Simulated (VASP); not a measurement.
# SnP4 (Im-3m) in VASP: further runs, part 3 of 3

VASP 6.6.1. The steps go on from the part before.

### Step 5. Single point, PBE

This run uses another cell than the first one, of 22.39 Å³/atom.

INCAR reads:

```
SYSTEM = SnP4
  PREC = Accurate
  ENCUT = 520
  EDIFF = 1E-6
  ISMEAR = 0
  SIGMA = 0.1
  LREAL = .False.
  LASPH = .True.
  NELM = 60
  ALGO = Normal
  ISIF = 2
  LWAVE = .False.
  LCHARG = .True.
  GGA = PE
  LELF = .True.
  LVHAR = .True.
  NBANDS = 25
```

KPOINTS reads:

```
Automatic mesh
0
Gamma
  10 10 10
  0 0 0
```

POSCAR reads:

```
SnP4
1.0
   -3.0362361528      3.0362361528      3.0362361528
    3.0362361528     -3.0362361528      3.0362361528
    3.0362361528      3.0362361528     -3.0362361528
Sn P
1 4
Direct
    0.0000000000      0.0000000000      0.0000000000
    0.5000000000      0.5000000000      0.5000000000
    0.5000000000      0.0000000000      0.0000000000
    0.0000000000      0.0000000000      0.5000000000
    0.0000000000      0.5000000000      0.0000000000
```

Potentials or basis: VASP PAW PBE potentials, release 64 (Sn_d, P).

On the command line:

```console
$ cat potpaw_PBE.64/Sn_d/POTCAR potpaw_PBE.64/P/POTCAR > POTCAR
$ mpirun -np 1 vasp_std > vasp.out
```

OUTCAR:

```text
SYSTEM = SnP4
   PREC = Accurate
   ENCUT = 520
   EDIFF = 1E-6
   ISMEAR = 0
   LREAL = .False.
   LASPH = .True.
   NELM = 60
   ISIF = 2
   GGA = PE

 ion  position               nearest neighbor table
   1  0.000  0.000  0.000-   2 2.63   3 2.63   4 2.63   5 2.63   4 2.63   5 2.63   3 2.63   2 2.63

   2  0.500  0.500  0.500-   1 2.63   1 2.63
   3  0.500  0.000  0.000-   1 2.63   1 2.63
   4  0.000  0.000  0.500-   1 2.63   1 2.63
   5  0.000  0.500  0.000-   1 2.63   1 2.63

  LATTYP: Found a body centered cubic cell.
 ALAT       =     6.0724723056

  Lattice vectors:

 A1 = (  -3.0362361528,   3.0362361528,   3.0362361528)
 A2 = (   3.0362361528,  -3.0362361528,   3.0362361528)
 A3 = (   3.0362361528,   3.0362361528,  -3.0362361528)

Analysis of symmetry for initial positions (statically):
=====================================================================
 Subroutine PRICEL returns:
 Original cell was already a primitive cell.

 Routine SETGRP: Setting up the symmetry group for a
 body centered cubic supercell.

 Subroutine GETGRP returns: Found 48 space group operations
 (whereof 48 operations were pure point group operations)
 out of a pool of 48 trial point group operations.

The static configuration has the point symmetry O_h .

Analysis of symmetry for dynamics (positions and initial velocities):
=====================================================================
 Subroutine PRICEL returns:
 Original cell was already a primitive cell.

 Routine SETGRP: Setting up the symmetry group for a
 body centered cubic supercell.

 Subroutine GETGRP returns: Found 48 space group operations
 (whereof 48 operations were pure point group operations)
 out of a pool of 48 trial point group operations.

The dynamic configuration has the point symmetry O_h .

 Subroutine INISYM returns: Found 48 space group operations
 (whereof 48 operations are pure point group operations),
 and found     1 'primitive' translations

----------------------------------------------------------------------------------------

                                     Primitive cell

  volume of cell :     111.9610

  direct lattice vectors                    reciprocal lattice vectors
    -3.036236153  3.036236153  3.036236153     0.000000000  0.164677573  0.164677573
     3.036236153 -3.036236153  3.036236153     0.164677573  0.000000000  0.164677573
     3.036236153  3.036236153 -3.036236153     0.164677573  0.164677573  0.000000000

  length of vectors
     5.258915280  5.258915280  5.258915280     0.232889257  0.232889257  0.232889257

  position of ions in fractional coordinates (direct lattice)
     0.000000000  0.000000000  0.000000000
     0.500000000  0.500000000  0.500000000
     0.500000000  0.000000000  0.000000000
     0.000000000  0.000000000  0.500000000
     0.000000000  0.500000000  0.000000000

  ion indices of the primitive-cell ions
   primitive index   ion index
                 1           1
                 2           2
                 3           3
                 4           4
                 5           5

[... 25 lines left out ...]

 Following reciprocal coordinates:
            Coordinates               Weight
  0.000000  0.000000  0.000000      1.000000
  0.100000  0.000000  0.000000     12.000000
  0.200000  0.000000  0.000000     12.000000
  0.300000  0.000000  0.000000     12.000000
  0.400000  0.000000  0.000000     12.000000
  0.500000  0.000000  0.000000      6.000000
[... 16 lines left out ...]
  0.300000  0.300000  0.100000      8.000000
 -0.300000  0.300000  0.100000     24.000000
 [... further k-points ...]
   k-points           NKPTS =     47   k-points in BZ     NKDIM =     47   number of bands    NBANDS=     25
   number of dos      NEDOS =    301   number of ions     NIONS =      5
   total plane-waves  NPLWV =  64000
   dimension x,y,z NGX =    40 NGY =   40 NGZ =   40
   dimension x,y,z NGXF=    80 NGYF=   80 NGZF=   80
   ions per type =               1   4
   NGX,Y,Z   is equivalent  to a cutoff of  12.64, 12.64, 12.64 a.u.
   NGXF,Y,Z  is equivalent  to a cutoff of  25.29, 25.29, 25.29 a.u.
 SYSTEM =  SnP4
   PREC   = accura    normal or accurate (medium, high low for compatibility)
   ISTART =      0    job   : 0-new  1-cont  2-samecut
   ICHARG =      2    charge: 1-file 2-atom 10-const
   ISPIN  =      1    spin polarized calculation?
   LNONCOLLINEAR =      F non collinear calculations
   LSORBIT =      F    spin-orbit coupling
   LASPH  =      T    aspherical Exc in radial PAW
   ENCUT  =  520.0 eV  38.22 Ry    6.18 a.u.   9.78  9.78  9.78*2*pi/ulx,y,z
   NELM   =     60;   NELMIN=  2; NELMDL= -5     # of ELM steps
   EDIFF  = 0.1E-05   stopping-criterion for ELM
   LREAL  =      F    real-space projection
   EDIFFG = 0.1E-04   stopping-criterion for IOM
   NSW    =      0    number of steps for IOM
   IBRION =     -1    ionic relax: 0-MD 1-quasi-New 2-CG
   NFREE  =      0    steps in history (QN), initial steepest desc. (CG)
   ISIF   =      2    stress and relaxation
   ISYM   =      2    0-nonsym 1-usesym 2-fastsym
   POTIM  = 0.5000    time-step for ionic-motion
   TEBEG  =    0.0;   TEEND  =   0.0 temperature during run
   PSTRESS=    0.0 pullay stress
   NELECT =      34.0000    total number of electrons
   NUPDOWN=      -1.0000    fix difference up-down
   EMIN   =  10.00;   EMAX   =-10.00  energy-range for DOS
   EFERMI =   0.00;   METHOD = LEGACY
   ISMEAR =     0;   SIGMA  =   0.10  broadening in eV -4-tet -1-fermi 0-gaus
   EFERMI_NEDOS =   21; number of points for ismear=-14 and -15
   IALGO  =     38    algorithm
   IMIX   =      4    mixing-type and parameters
     AMIX     =   0.40;   BMIX     =  1.00
     AMIX_MAG =   1.60;   BMIX_MAG =  1.00
  volume/ion in A,a.u.               =      22.39       151.11
  Fermi-wavevector in a.u.,A,eV,Ry     =   1.100387  2.079431 16.474646  1.210852
  Thomas-Fermi vector in A             =   2.236798
   LORBIT       =      0    0 simple, 1 ext, 2 COOP (PROOUT), +10 PAW based schemes
   GGA     = PE    functional components
   LHFCALC =     F    Hartree Fock is set to
   AEXX    =    0.0000 exact exchange contribution
   IVDW    =     0    specifies the selected vdW correction
   LEPSILON=     F    determine dielectric tensor
   LRPA    =     F    only Hartree local field effects (RPA)
 non-spin polarized calculation
 Gauss-broadening in eV      SIGMA  =   0.10
  energy-cutoff  :      520.00
  volume of cell :      111.96
 maximum number of plane-waves:      3043
   NGX = 19   NGY = 19   NGZ = 19

 number of electron      34.0000015 magnetization

 Free energy of the ion-electron system (eV)
  ---------------------------------------------------
  ext. energy  EPLUGINS =         0.00000000
  ---------------------------------------------------
  free energy    TOTEN  =       -20.36081014 eV

  energy without entropy =      -20.34491265  energy(sigma->0) =      -20.35286140

 E-fermi :   5.5493     XC(G=0):  -9.6570

 val. band max:        5.5386001726   @ k =   0.3000   0.0000   0.0000
 cond. band min:       5.5580370236   @ k =   0.3000   0.3000   0.1000
 fundamental gap:      0.0194368510
 Fermi energy:         5.5493184134

 k-point     1 :       0.0000    0.0000    0.0000
  band No.  band energies     occupation
      1     -16.2107      2.00000
      2     -16.2107      2.00000
      3     -16.2107      2.00000
      4     -16.1196      2.00000
      5     -16.1196      2.00000
      6      -7.8377      2.00000
[... 661 lines left out ...]
     24      10.6106      0.00000
     25      10.9617      0.00000

 [... further k-points ...]

------------------------ aborting loop because EDIFF is reached ----------------------------------------

  FORCE on cell =-STRESS in cart. coord.  units (eV):
  Direction    XX          YY          ZZ          XY          YZ          ZX
  --------------------------------------------------------------------------------------
  -------------------------------------------------------------------------------------
  Total       -0.0444594     -0.0444594     -0.0444594     -0.0000000     -0.0000000     -0.0000000
  in kB       -0.6362210     -0.6362210     -0.6362210     -0.0000000     -0.0000000     -0.0000000
  external PRESSURE =      -0.6362210 kB  Pullay stress =       0.0000000 kB

 VOLUME and BASIS-vectors are now :
 -----------------------------------------------------------------------------
  energy-cutoff  :      520.00
  volume of cell :      111.96
      direct lattice vectors                 reciprocal lattice vectors
    -3.036236153  3.036236153  3.036236153     0.000000000  0.164677573  0.164677573
     3.036236153 -3.036236153  3.036236153     0.164677573  0.000000000  0.164677573
     3.036236153  3.036236153 -3.036236153     0.164677573  0.164677573  0.000000000

 POSITION                                       TOTAL-FORCE (eV/Angst)
 -----------------------------------------------------------------------------------
      0.00000      0.00000      0.00000         0.000000      0.000000     -0.000000
      1.51812      1.51812      1.51812        -0.000000     -0.000000     -0.000000
     -1.51812      1.51812      1.51812        -0.000000     -0.000000      0.000000
      1.51812      1.51812     -1.51812         0.000000      0.000000     -0.000000
      1.51812     -1.51812      1.51812        -0.000000      0.000000     -0.000000
 -----------------------------------------------------------------------------------
    total drift:                                0.000000     -0.000000      0.000000

  FREE ENERGIE OF THE ION-ELECTRON SYSTEM (eV)
  ---------------------------------------------------
  free  energy   TOTEN  =       -20.3608101380 eV

  energy  without entropy=      -20.3449126542  energy(sigma->0) =      -20.35286140
```

OSZICAR:

```text
N       E                     dE             d eps       ncg     rms          rms(c)
DAV:   1     0.236723409043E+03    0.23672E+03   -0.14774E+04  2383   0.143E+03
DAV:   2     0.900882161246E+01   -0.22771E+03   -0.21571E+03  2409   0.361E+02
DAV:   3    -0.191889714606E+02   -0.28198E+02   -0.26976E+02  3084   0.110E+02
DAV:   4    -0.203947020156E+02   -0.12057E+01   -0.11913E+01  2735   0.237E+01
DAV:   5    -0.204303724409E+02   -0.35670E-01   -0.35642E-01  3481   0.425E+00    0.605E+00
DAV:   6    -0.203748810139E+02    0.55491E-01   -0.77945E-02  3027   0.366E+00    0.352E+00
DAV:   7    -0.203604050208E+02    0.14476E-01   -0.53983E-02  3203   0.232E+00    0.267E-01
DAV:   8    -0.203604790732E+02   -0.74052E-04   -0.60708E-03  3038   0.894E-01    0.881E-02
DAV:   9    -0.203607878980E+02   -0.30882E-03   -0.62004E-04  2664   0.171E-01    0.536E-02
DAV:  10    -0.203608013829E+02   -0.13485E-04   -0.29268E-05  3245   0.404E-02    0.153E-02
DAV:  11    -0.203608102531E+02   -0.88702E-05   -0.12793E-05  2522   0.160E-02    0.276E-03
DAV:  12    -0.203608101380E+02    0.11506E-06   -0.83886E-07  1821   0.105E-02
   1 F= -.20360810E+02 E0= -.20352861E+02  d E =-.158975E-01
```

Wall time 66 s (1 thread of AMD EPYC 9R45 (Zen 5), shared host); peak memory 0.27 GiB.

What came out:

```yaml
Free_energy: -20.3608 eV
Pressure: -0.1 GPa
Band_gap_on_the_k_mesh: zero (bands 17 and 18 overlap by 2.67 eV)
```

Levels at points of the mesh, in eV from the Fermi level:
| k point | band 13 | band 14 | band 15 | band 16 | band 17 | band 18 | band 19 | band 20 | band 21 | band 22 |
| --- | --- | --- | --- | --- | --- | --- | --- | --- | --- | --- |
| (0.00, 0.00, 0.00) | -4.14 | -3.09 | -3.09 | -3.09 | 1.34 | 1.34 | 1.34 | 2.51 | 2.93 | 2.93 |
| (0.50, 0.00, 0.00) | -2.34 | -1.94 | -1.52 | -1.37 | -0.94 | -0.19 | 0.23 | 1.95 | 2.37 | 2.47 |
| (0.50, 0.50, 0.50) | -2.18 | -2.18 | -2.18 | 1.94 | 1.94 | 1.94 | 2.34 | 2.34 | 2.34 | 2.99 |

Caveat: spin-orbit coupling is left out, which moves the levels of the heavy elements.

### Step 6. Relaxation of cell and atoms, PBE

This run uses another cell than the first one, of 22.29 Å³/atom.

INCAR reads:

```
SYSTEM = SnP4
PREC = Accurate ; ENCUT = 600
EDIFF = 1E-6 ; ISMEAR = 0
SIGMA = 0.1 ; LREAL = .FALSE.
LASPH = .TRUE. ; NELM = 100
ALGO = Normal ; ISIF = 3
LWAVE = .FALSE. ; LCHARG = .FALSE.
GGA = PE ; IBRION = 2
NSW = 100 ; EDIFFG = -0.01
```

KPOINTS reads:

```
Automatic mesh
0
G
  10 10 10
  0 0 0
```

POSCAR, as its differences from that of step 5:

```diff
@@ -2,5 +2,5 @@
 1.0
-   -3.0362361528      3.0362361528      3.0362361528
-    3.0362361528     -3.0362361528      3.0362361528
-    3.0362361528      3.0362361528     -3.0362361528
+   -3.0317499335      3.0317499335      3.0317499335
+    3.0317499335     -3.0317499335      3.0317499335
+    3.0317499335      3.0317499335     -3.0317499335
 Sn P
```

Potentials or basis: VASP PAW PBE potentials, release 64 (Sn_d, P).

On the command line:

```console
$ cat potpaw_PBE.64/Sn_d/POTCAR potpaw_PBE.64/P/POTCAR > POTCAR
$ mpirun -np 1 vasp_std > vasp.out
```

Wall time 1.8 min (1 thread of AMD EPYC 9R45 (Zen 5), shared host); peak memory 0.31 GiB.

Results (log left out):

```
Free energy                           : -20.3613 eV
Relaxed volume                        : 22.40 Å³/atom
Relaxed cell                          : a = 5.260 Å, b = 5.260 Å, c = 5.260 Å, α = 109.47°, β = 109.47°, γ = 109.47°
Space group after relaxing (to 0.1 Å) : Im-3m (No. 229)
Energy gained by relaxing             : 0.1 meV/atom
Ionic steps                           : 2
Pressure after relaxing               : -0.1 GPa
```

Step by step:
| step | energy change (eV) | largest force (eV/Å) | pressure (GPa) | volume (Å³) |
| --- | --- | --- | --- | --- |
| 1 | 0.0000 | 0.0000 | 0.24 | 111.47 |
| 2 | -0.0003 | 0.0000 | -0.07 | 112.00 |

Final structure:
```
CELL_PARAMETERS angstrom
-3.03661 3.03661 3.03661
3.03661 -3.03661 3.03661
3.03661 3.03661 -3.03661
ATOMIC_POSITIONS crystal
Sn 0.00000 0.00000 0.00000
P 0.50000 0.50000 0.50000
P 0.50000 0.00000 0.00000
P 0.00000 0.00000 0.50000
P 0.00000 0.50000 0.00000
```

Levels at points of the mesh, in eV from the Fermi level:
| k point | band 15 | band 16 | band 17 | band 18 | band 19 | band 20 |
| --- | --- | --- | --- | --- | --- | --- |
| (0.00, 0.00, 0.00) | -3.09 | -3.09 | 1.34 | 1.34 | 1.34 | 2.51 |
| (0.50, 0.00, 0.00) | -1.52 | -1.37 | -0.94 | -0.19 | 0.23 | 1.94 |
| (0.50, 0.50, 0.50) | -2.18 | 1.94 | 1.94 | 1.94 | 2.34 | 2.34 |

Caveat: the highest band isn't always empty, so the run may have too few bands; spin-orbit coupling is left out, which moves the levels of the heavy elements.

### Step 7. The runs side by side

| task | cell | k mesh | cutoff (eV) | gap on the mesh (eV) | pressure (GPa) | relaxed volume (Å³/atom) |
| --- | --- | --- | --- | --- | --- | --- |
| single point | a = 5.116 Å, angles 109.5°, 5 atoms | 4 × 4 × 4 | 520 | none | 5.6 | - |
| single point | a = 5.251 Å, angles 109.5°, 5 atoms | 4 × 4 × 4 | 520 | none | -0.2 | - |
| relaxation of cell and atoms | relaxed from a = 5.116 Å, angles 109.5°, 5 atoms | 4 × 4 × 4 | 600 | - | 0.0 | 22.24 |
| single point | a = 5.259 Å, angles 109.5°, 5 atoms | 10 × 10 × 10 | 520 | none | -0.1 | - |
| relaxation of cell and atoms | relaxed from a = 5.251 Å, angles 109.5°, 5 atoms | 10 × 10 × 10 | 600 | - | -0.1 | 22.40 |

Alike in all rows: level PBE; potentials or basis VASP PAW PBE potentials, release 64 (Sn_d, P); no spin polarisation; smearing gaussian 0.1 eV.

Caveats: some runs use coarse meshes; spin-orbit coupling is left out, which moves the levels of the heavy elements; the highest band isn't always empty, so the run may have too few bands (at least some runs).

Total energies depend on the potentials used, so only differences within one code and one set of settings carry meaning.

The gap in the log of VASP goes by the Fermi energy; the results here count the filled bands.

A closer look at the VASP input:

There is a warning in the output of one of the VASP runs behind these results (SnP4, PBE, 4×4×4 mesh; its input isn't in this part, but step 7 uses its results):

```
Your highest band is occupied at some k-points! Unless you are
performing a calculation for an insulator or semiconductor, without
unoccupied bands, you have included TOO FEW BANDS!! Please increase
the parameter NBANDS in file INCAR to ensure that the highest band
is unoccupied at all k-points. It is always recommended to include
a few unoccupied bands to accelerate the convergence of
molecular-dynamics runs (even for insulators or semiconductors),
since the presence of unoccupied bands improves wavefunction
prediction and helps to suppress 'band-crossings'.
```

With 21 bands the highest one wasn't always empty. A run without an empty band can't tell whether further states should be occupied, and if they should, its results are off.

So the calculation was run again with this line in the INCAR, and nothing else changed:

```
NBANDS = 30
```

The warning no longer appears.

|  | first run | second run |
| --- | --- | --- |
| relaxed volume per atom (Å³) | 22.24 | 22.24 |

Here the values hardly move, which could only be known by checking.

Both runs used VASP 6.6.1, the later one in a build with local bug fixes. The second took 78 s on one core of an Intel Xeon Platinum 8375C, on a shared host.
